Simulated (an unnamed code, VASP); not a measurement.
# TePb in two plane-wave programs

Aim: how closely do two programs agree when they are given the same cell, functional and k mesh? Valence electrons are named where the data sets of a main pair hold unlike numbers.

Method: plane waves, with VASP 6.6.1 beside it; PBE, in the unnamed code.

**1. Starting point**

The structure is cubic, space group Fm-3m (No. 225). The conventional cell has a = 6.462 Å, b = 6.462 Å, c = 6.462 Å, α = 90.00°, β = 90.00°, γ = 90.00°. Nearest to Pb lie 6 Te at 3.23 Å. Nearest to Te lie 6 Pb at 3.23 Å. Farther neighbours and most contacts between anions are not listed.

**2. VASP: G0W0 gap, PBE**

Quasiparticle shifts depend on high empty states and on the cores, so they are the hardest test of two PAW sets.

Lines of VASP's logs that name or quote its potential files are left out.

The run reads the wave functions of an earlier VASP run, which isn't shown here.

The input, INCAR:

```
SYSTEM = TePb
PREC = Accurate
ENCUT = 400
ISMEAR = 0
SIGMA = 0.01
LREAL = .FALSE.
GGA = PE
NBANDS = 440
ALGO = EVGW0
NELMGW = 1
ENCUTGW = 200
NOMEGA = 48
PRECFOCK = Fast
NBANDSGW = 32
LWAVE = .FALSE.
LCHARG = .FALSE.
```

The input, POSCAR:

```
TePb
1.0
    0.0000000000      3.2310000000      3.2310000000
    3.2310000000      0.0000000000      3.2310000000
    3.2310000000      3.2310000000      0.0000000000
Pb Te
1 1
Direct
    0.0000000000      0.0000000000      0.0000000000
    0.5000000000      0.5000000000      0.5000000000
```

The input, KPOINTS:

```
Automatic mesh
0
Gamma
6 6 6
0 0 0
```

The projector-augmented-wave data sets are Pb_sv_GW and Te_sv_GW (PBE family, release 64).

Launch:

```sh
$ mpirun -np 8 vasp_std
```

Numbers of over 12 decimals in the logs are rounded to 6 here.

Output:

```text
[banner, memory and clock lines left out]
running    8 mpi-ranks, on    1 nodes
 distrk:  each k-point on    8 cores,    1 groups
 distr:  one band on    1 cores,    8 groups

 POSCAR found type information on POSCAR PbTe
 POSCAR found :  2 types and       2 ions
|                                                                             |
|           W    W    AA    RRRRR   N    N  II  N    N   GGGG   !!!           |
|           W    W   A  A   R    R  NN   N  II  NN   N  G    G  !!!           |
|           W    W  A    A  R    R  N N  N  II  N N  N  G       !!!           |
|           W WW W  AAAAAA  RRRRR   N  N N  II  N  N N  G  GGG   !            |
|           WW  WW  A    A  R   R   N   NN  II  N   NN  G    G                |
|           W    W  A    A  R    R  N    N  II  N    N   GGGG   !!!           |
|                                                                             |
|     For optimal performance we recommend to set                             |
|       NCORE = 2 up to number-of-cores-per-socket                            |
|     NCORE specifies how many cores store one orbital (NPAR=cpu/NCORE).      |
|     This setting can greatly improve the performance of VASP for DFT.       |
|     The default, NCORE=1 might be grossly inefficient on modern             |
|     multi-core architectures or massively parallel machines. Do your [...]  |
|     Unfortunately you need to use the default for GW and RPA                |
|     calculations (for HF NCORE is supported but not extensively tested      |
|     yet).                                                                   |
|                                                                             |

|                                                                             |
|           W    W    AA    RRRRR   N    N  II  N    N   GGGG   !!!           |
|           W    W   A  A   R    R  NN   N  II  NN   N  G    G  !!!           |
|           W    W  A    A  R    R  N N  N  II  N N  N  G       !!!           |
|           W WW W  AAAAAA  RRRRR   N  N N  II  N  N N  G  GGG   !            |
|           WW  WW  A    A  R   R   N   NN  II  N   NN  G    G                |
|           W    W  A    A  R    R  N    N  II  N    N   GGGG   !!!           |
|                                                                             |
|     The default for ENCUTGWSOFT is different in this version of VASP.       |
|     please manually set ENCUTGWSOFT =200 in the INCAR file.                 |
|                                                                             |

 LDA part: xc-table for (Slater+PW92), standard interpolation
 found WAVECAR, reading the header
 POSCAR, INCAR and KPOINTS ok, starting setup
 FFT: planning ... GRIDC
 FFT: planning ... GRID_SOFT
 FFT: planning ... GRID
 reading WAVECAR
 the WAVECAR file was read successfully
 initial charge from wavefunction

 The Fermi energy was updated, please check that it is located mid-gap
 values below the HOMO (VB) or above the LUMO (CB) will cause erroneous energies
 E-fermi :   5.4706

 calculate exact exchange contribution
 the WAVEDER file was read successfully
|                                                                             |
|           W    W    AA    RRRRR   N    N  II  N    N   GGGG   !!!           |
|           W    W   A  A   R    R  NN   N  II  NN   N  G    G  !!!           |
|           W    W  A    A  R    R  N N  N  II  N N  N  G       !!!           |
|           W WW W  AAAAAA  RRRRR   N  N N  II  N  N N  G  GGG   !            |
|           WW  WW  A    A  R   R   N   NN  II  N   NN  G    G                |
|           W    W  A    A  R    R  N    N  II  N    N   GGGG   !!!           |
|                                                                             |
|     Automatic setting of frequency mesh for GW failed. Frequency mesh       |
|     properly not suitable for determining QP energies. Consider             |
|     increasing number of kpoints.                                           |
|                                                                             |

energies w=
    0.000    0.000    2.295    0.000    4.581    0.000    6.850    0.000
    9.094    0.000   11.308    0.000   13.487    0.000   15.628    0.000
   17.731    0.000   19.796    0.000   21.825    0.000   23.820    0.000
   25.787    0.000   27.728    0.000   29.651    0.000   31.561    0.000
   33.465    0.000   35.369    0.000   37.281    0.000   39.209    0.000
   41.163    0.000   43.151    0.000   45.185    0.000   47.275    0.000
   49.435    0.000   51.680    0.000   54.025    0.000   56.492    0.000
   59.102    0.000   61.882    0.000   64.864    0.000   68.086    0.000
   71.595    0.000   75.450    0.000   79.723    0.000   84.506    0.000
   89.916    0.000   96.110    0.000  103.294    0.000  111.751    0.000
  121.875    0.000  134.237    0.000  149.690    0.000  169.569    0.000
  196.087    0.000  233.198    0.000  288.724    0.000  380.620    0.000
 responsefunction array rank=     448
 LDA part: xc-table for (Slater+PW92), standard interpolation

 allocating   6 responsefunctions rank=   448
 shmem allocating  48 responsefunctions rank=   448
 response function shared by NCSHMEM nodes    1
 Doing            6  frequencies on each core in blocks of           48
NQ=   1    0.0000    0.0000    0.0000,
|.........|.........|.........|.........|.........|.........|.........|.........
 performed       4593000 updates of chi_q(r,r)
 total number of BLAS operations       6208.01 Gflops
NQ=   2    0.1667    0.0000    0.0000,
|.........|.........|.........|.........|.........|.........|.........|.........
 performed      11777000 updates of chi_q(r,r)
 total number of BLAS operations      17234.58 Gflops
NQ=   3    0.3333    0.0000    0.0000,
|.........|.........|.........|.........|.........|.........|.........|.........
 performed      18961000 updates of chi_q(r,r)
 total number of BLAS operations      27616.31 Gflops
NQ=   4    0.5000    0.0000    0.0000,
|.........|.........|.........|.........|.........|.........|.........|.........
 performed      24737000 updates of chi_q(r,r)
 total number of BLAS operations      36320.76 Gflops
NQ=   5    0.1667    0.1667    0.0000,
|.........|.........|.........|.........|.........|.........|.........|.........
 performed      31273000 updates of chi_q(r,r)
 total number of BLAS operations      46216.34 Gflops
NQ=   6    0.3333    0.1667    0.0000,
|.........|.........|.........|.........|.........|.........|.........|.........
 performed      40823000 updates of chi_q(r,r)
 total number of BLAS operations      60940.27 Gflops
NQ=   7    0.5000    0.1667    0.0000,
|.........|.........|.........|.........|.........|.........|.........|.........
 performed      50373000 updates of chi_q(r,r)
 total number of BLAS operations      75198.39 Gflops
NQ=   8   -0.3333    0.1667    0.0000,
|.........|.........|.........|.........|.........|.........|.........|.........
 performed      59923000 updates of chi_q(r,r)
 total number of BLAS operations      89390.58 Gflops
NQ=   9   -0.1667    0.1667    0.0000,
|.........|.........|.........|.........|.........|.........|.........|.........
 performed      68008000 updates of chi_q(r,r)
 total number of BLAS operations     101970.72 Gflops
NQ=  10    0.3333    0.3333    0.0000,
|.........|.........|.........|.........|.........|.........|.........|.........
 performed      74544000 updates of chi_q(r,r)
 total number of BLAS operations     112280.00 Gflops
NQ=  11    0.5000    0.3333    0.0000,
|.........|.........|.........|.........|.........|.........|.........|.........
 performed      84094000 updates of chi_q(r,r)
 total number of BLAS operations     126736.84 Gflops
NQ=  12   -0.3333    0.3333    0.0000,
|.........|.........|.........|.........|.........|.........|.........|.........
 performed      92179000 updates of chi_q(r,r)
 total number of BLAS operations     138752.92 Gflops
NQ=  13    0.5000    0.5000    0.0000,
|.........|.........|.........|.........|.........|.........|.........|.........
 performed      97617000 updates of chi_q(r,r)
 total number of BLAS operations     147330.19 Gflops
NQ=  14    0.5000    0.3333    0.1667,
|.........|.........|.........|.........|.........|.........|.........|.........
 performed     107223000 updates of chi_q(r,r)
 total number of BLAS operations     161606.07 Gflops
NQ=  15   -0.3333    0.3333    0.1667,
|.........|.........|.........|.........|.........|.........|.........|.........
 performed     116097000 updates of chi_q(r,r)
 total number of BLAS operations     174610.95 Gflops
NQ=  16   -0.3333    0.5000    0.1667,
|.........|.........|.........|.........|.........|.........|.........|.........
 performed     124182000 updates of chi_q(r,r)
 total number of BLAS operations     186571.34 Gflops
 resolving degeneracies of screened two electron integrals

 calculate QP shifts <psi_nk| G(iteration)W_0 |psi_nk>: iteration 1
 entering main loop
```

OUTCAR, selected parts (step 2):

```text
ion  position               nearest neighbor table
   1  0.000  0.000  0.000-
   2  0.500  0.500  0.500-

  LATTYP: Found a face centered cubic cell.
 ALAT       =     6.4620000000

 Subroutine GETGRP returns: Found 48 space group operations
 (whereof 48 operations were pure point group operations)

The static configuration has the point symmetry O_h .

 Found     16 irreducible k-points:

   k-points           NKPTS =     16   k-points in BZ     NKDIM =    216   number of bands    NBANDS=    440

   dimension x,y,z NGX =    30 NGY =   30 NGZ =   30
   dimension x,y,z NGXF=    60 NGYF=   60 NGZF=   60

   ENCUT  =  400.0 eV  29.40 Ry    5.42 a.u.   7.45  7.45  7.45*2*pi/ulx,y,z

   NELECT =      46.0000    total number of electrons

  energy-cutoff  :      400.00
  volume of cell :       67.46
      direct lattice vectors                 reciprocal lattice vectors
     0.000000000  3.231000000  3.231000000    -0.154750851  0.154750851  0.154750851
     3.231000000  0.000000000  3.231000000     0.154750851 -0.154750851  0.154750851
     3.231000000  3.231000000  0.000000000     0.154750851  0.154750851 -0.154750851

 k-points in reciprocal lattice and weights: Automatic mesh
   0.00000000  0.00000000  0.00000000       0.005
   0.16666667  0.00000000  0.00000000       0.037
   0.33333333  0.00000000  0.00000000       0.037
   0.50000000  0.00000000  0.00000000       0.019
   0.16666667  0.16666667  0.00000000       0.028
   0.33333333  0.16666667  0.00000000       0.111
   0.50000000  0.16666667  0.00000000       0.111
  -0.33333333  0.16666667  0.00000000       0.111
  -0.16666667  0.16666667  0.00000000       0.056
[...]
-0.33333333  0.33333333  0.16666667       0.111
  -0.33333333  0.50000000  0.16666667       0.056

 E-fermi :   5.4706

 QP shifts <psi_nk| G(iteration)W_0 |psi_nk>: iteration 1
 for sc-GW calculations column KS-energies equals QP-energies in previous step
 and V_xc(KS)=  KS-energies - (<T + V_ion + V_H > + <T+V_H+V_ion>^1  + <V_x>^1)
 k-point   1 :       0.0000    0.0000    0.0000
  band No.  KS-energies  QP-energies   sigma(KS)   V_xc(KS)     V^pw_x(r,r')   Z            occupation Imag(sigma)
    ...
     20      -0.5079      -1.6779     -16.7405     -15.3363     -17.7085       0.8333       2.0000       0.8143
     21       3.7573       2.7455     -13.5251     -12.3047     -14.3146       0.8291       2.0000       0.5828
     22       3.7573       2.7455     -13.5251     -12.3047     -14.3146       0.8291       2.0000       0.5828
     23       3.7573       2.7455     -13.5251     -12.3047     -14.3146       0.8291       2.0000       0.5828
     24       9.1889       9.8488     -10.7638     -11.5432      -6.9420       0.8466       0.0000      -0.8404
     25       9.1889       9.8488     -10.7638     -11.5432      -6.9420       0.8466       0.0000      -0.8404
     26       9.1889       9.8488     -10.7638     -11.5432      -6.9420       0.8466       0.0000      -0.8404
     27      10.9296      11.4368      -8.4400      -9.0373      -4.7671       0.8492       0.0000      -0.7821
    ...

 k-point   2 :       0.1667    0.0000    0.0000
  band No.  KS-energies  QP-energies   sigma(KS)   V_xc(KS)     V^pw_x(r,r')   Z            occupation Imag(sigma)
    ...
     20      -1.2339      -2.5673     -16.1897     -14.5851     -17.6180       0.8310       2.0000       0.9670
     21       3.8290       2.8393     -13.5175     -12.3234     -14.2498       0.8287       2.0000       0.5595
     22       3.8290       2.8393     -13.5175     -12.3234     -14.2498       0.8287       2.0000       0.5595
     23       4.1463       3.2693     -13.7016     -12.6454     -14.0823       0.8304       2.0000       0.4775
     24       8.0066       8.4686     -10.4088     -10.9566      -6.9806       0.8435       0.0000      -0.6674
     25       8.2514       8.7544     -10.6263     -11.2230      -7.2273       0.8431       0.0000      -0.6925
     26       8.2514       8.7544     -10.6263     -11.2230      -7.2273       0.8431       0.0000      -0.6925
     27      10.7830      11.2585      -7.9297      -8.4883      -4.1545       0.8511       0.0000      -0.8129
    ...

 k-point   3 :       0.3333    0.0000    0.0000
  band No.  KS-energies  QP-energies   sigma(KS)   V_xc(KS)     V^pw_x(r,r')   Z            occupation Imag(sigma)
    ...
     20      -2.6272      -4.2417     -15.3670     -13.4377     -17.4441       0.8368       2.0000       1.2154
     21       4.0423       3.0951     -13.6000     -12.4564     -14.2138       0.8283       2.0000       0.5115
     22       4.0423       3.0951     -13.6000     -12.4564     -14.2138       0.8283       2.0000       0.5115
     23       4.7228       4.0206     -13.5257     -12.6825     -13.3712       0.8328       2.0000       0.3328
     24       6.5657       6.8257     -10.4412     -10.7495      -7.5138       0.8432       0.0000      -0.4891
     25       6.9598       7.2897     -10.4632     -10.8548      -7.5603       0.8425       0.0000      -0.5320
     26       6.9598       7.2897     -10.4632     -10.8548      -7.5603       0.8425       0.0000      -0.5320
     27      11.7295      12.2828      -8.2182      -8.8668      -4.2217       0.8531       0.0000      -0.8984
    ...

 k-point   4 :       0.5000    0.0000    0.0000
  band No.  KS-energies  QP-energies   sigma(KS)   V_xc(KS)     V^pw_x(r,r')   Z            occupation Imag(sigma)
    ...
     20      -3.4865      -5.2949     -14.6835     -12.5390     -17.0093       0.8433       2.0000       1.3455
     21       4.2152       3.2759     -13.7916     -12.6564     -14.3800       0.8275       2.0000       0.4983
     22       4.2152       3.2759     -13.7916     -12.6564     -14.3800       0.8275       2.0000       0.4983
     23       5.1043       4.4021     -13.8223     -12.9790     -13.6124       0.8327       2.0000       0.3281
     24       5.8370       6.0808     -10.0165     -10.3054      -7.1657       0.8438       0.0000      -0.4716
     25       6.3789       6.6561     -10.2487     -10.5777      -7.5050       0.8424       0.0000      -0.4850
     26       6.3789       6.6561     -10.2487     -10.5777      -7.5050       0.8424       0.0000      -0.4850
     27      13.5015      14.1548      -8.5619      -9.3232      -4.2332       0.8582       0.0000      -1.0688
    ...

[... 4 further parts left out ...]
```

**A fault in the set-up: too few frequencies**

The log of VASP's run of step 2 flags a fault:

```text
 -----------------------------------------------------------------------------
|                                                                             |
|           W    W    AA    RRRRR   N    N  II  N    N   GGGG   !!!           |
|           W    W   A  A   R    R  NN   N  II  NN   N  G    G  !!!           |
|           W    W  A    A  R    R  N N  N  II  N N  N  G       !!!           |
|           W WW W  AAAAAA  RRRRR   N  N N  II  N  N N  G  GGG   !            |
|           WW  WW  A    A  R   R   N   NN  II  N   NN  G    G                |
|           W    W  A    A  R    R  N    N  II  N    N   GGGG   !!!           |
|                                                                             |
|     Automatic setting of frequency mesh for GW failed. Frequency mesh       |
|     properly not suitable for determining QP energies. Consider             |
|     increasing number of kpoints.                                           |
|                                                                             |
 -----------------------------------------------------------------------------
```

The input set NOMEGA = 48 and nothing else about the grid, which reaches 381 eV with a spacing of 2.21 eV near 10 eV. Its first step, 2.29 eV, is too large beside a starting gap of 0.73 eV. The warning suggests more k points, but the grid itself can be refined on the same mesh. Unless CSHIFT is set, fewer frequencies also mean a wider broadening of the response, and a wide broadening shifts the quasiparticle levels.

The rerun takes more frequencies, sets the end of the grid's dense part (OMEGAMAX), and fixes CSHIFT so that grid and broadening can be tested one at a time. After a fresh ground state and empty bands, the GW step runs with these changes:

```diff
-NOMEGA = 48
+NOMEGA = 384
+MAXMEM = 1400
+OMEGAMAX = 30
+CSHIFT = 0.2
```

MAXMEM only caps each rank's memory. Started by `mpirun -np 22 vasp_std`, it gives these band edges in OUTCAR:

```text
 k-point   4 :       0.5000    0.0000    0.0000
  band No.  KS-energies  QP-energies   sigma(KS)   V_xc(KS)     V^pw_x(r,r')   Z            occupation Imag(sigma)
    ...
     23       5.1043       4.6853     -13.5293     -12.9790     -13.6124       0.7614       2.0000       0.0197
     24       5.8370       5.6704     -10.5204     -10.3054      -7.1657       0.7751       0.0000      -0.0372
```

All runs of the test:

| run | NOMEGA | OMEGAMAX (eV) | CSHIFT (eV) | spacing near 10 eV (eV) | grid warning | gap (eV) |
| --- | --- | --- | --- | --- | --- | --- |
| first run | 48 | default | default | 2.21 | yes | 1.679 |
| the same again | 48 | default | default | 2.21 | yes | 1.679 |
| test | 192 | 30 | 0.4 | 0.28 | no | 0.999 |
| test | 192 | 30 | 0.2 | 0.28 | no | 0.984 |
| rerun | 384 | 30 | 0.2 | 0.15 | no | 0.985 |

Doubling the grid from 192 to 384 points moves the gap by 1 meV, and the warning is gone. Halving the broadening from 0.4 to 0.2 eV moves it by 16 meV. The rerun is thus converged in the frequency integration to about 0.02 eV. Differences are taken before rounding. The first run was on 8 MPI ranks of Intel Xeon 6975P-C (Granite Rapids), shared host. The new runs used another build of VASP 6.6.1, on 22 MPI ranks of AMD EPYC (Zen 4) in a virtual machine, shared host.

The quasiparticle gap on this mesh is 0.99 eV, not 1.68 eV: the first grid put it 0.69 eV (70 %) too high. Any other number that rests on VASP's first quasiparticle levels is still that of the coarse grid. Convergence in the bands, the response cutoff and the k mesh is a separate matter, which this test doesn't settle.

(Continued in part 2 of 2.)

[Lines on the potential files, build, host, timing and source positions are cut from VASP's logs without a mark.]

[Logs are printed without paths, hosts, clocks, repeated set-up lines and the standing remarks that a program may print on its own settings, such as how far it seeks lower states.]

[Hosts, paths, dates, database ids (printed as entryN), source tags and the programs' standing remarks are cut or masked in the printed files.]

[VASP runs that did not converge can be left out without a line of their own.]
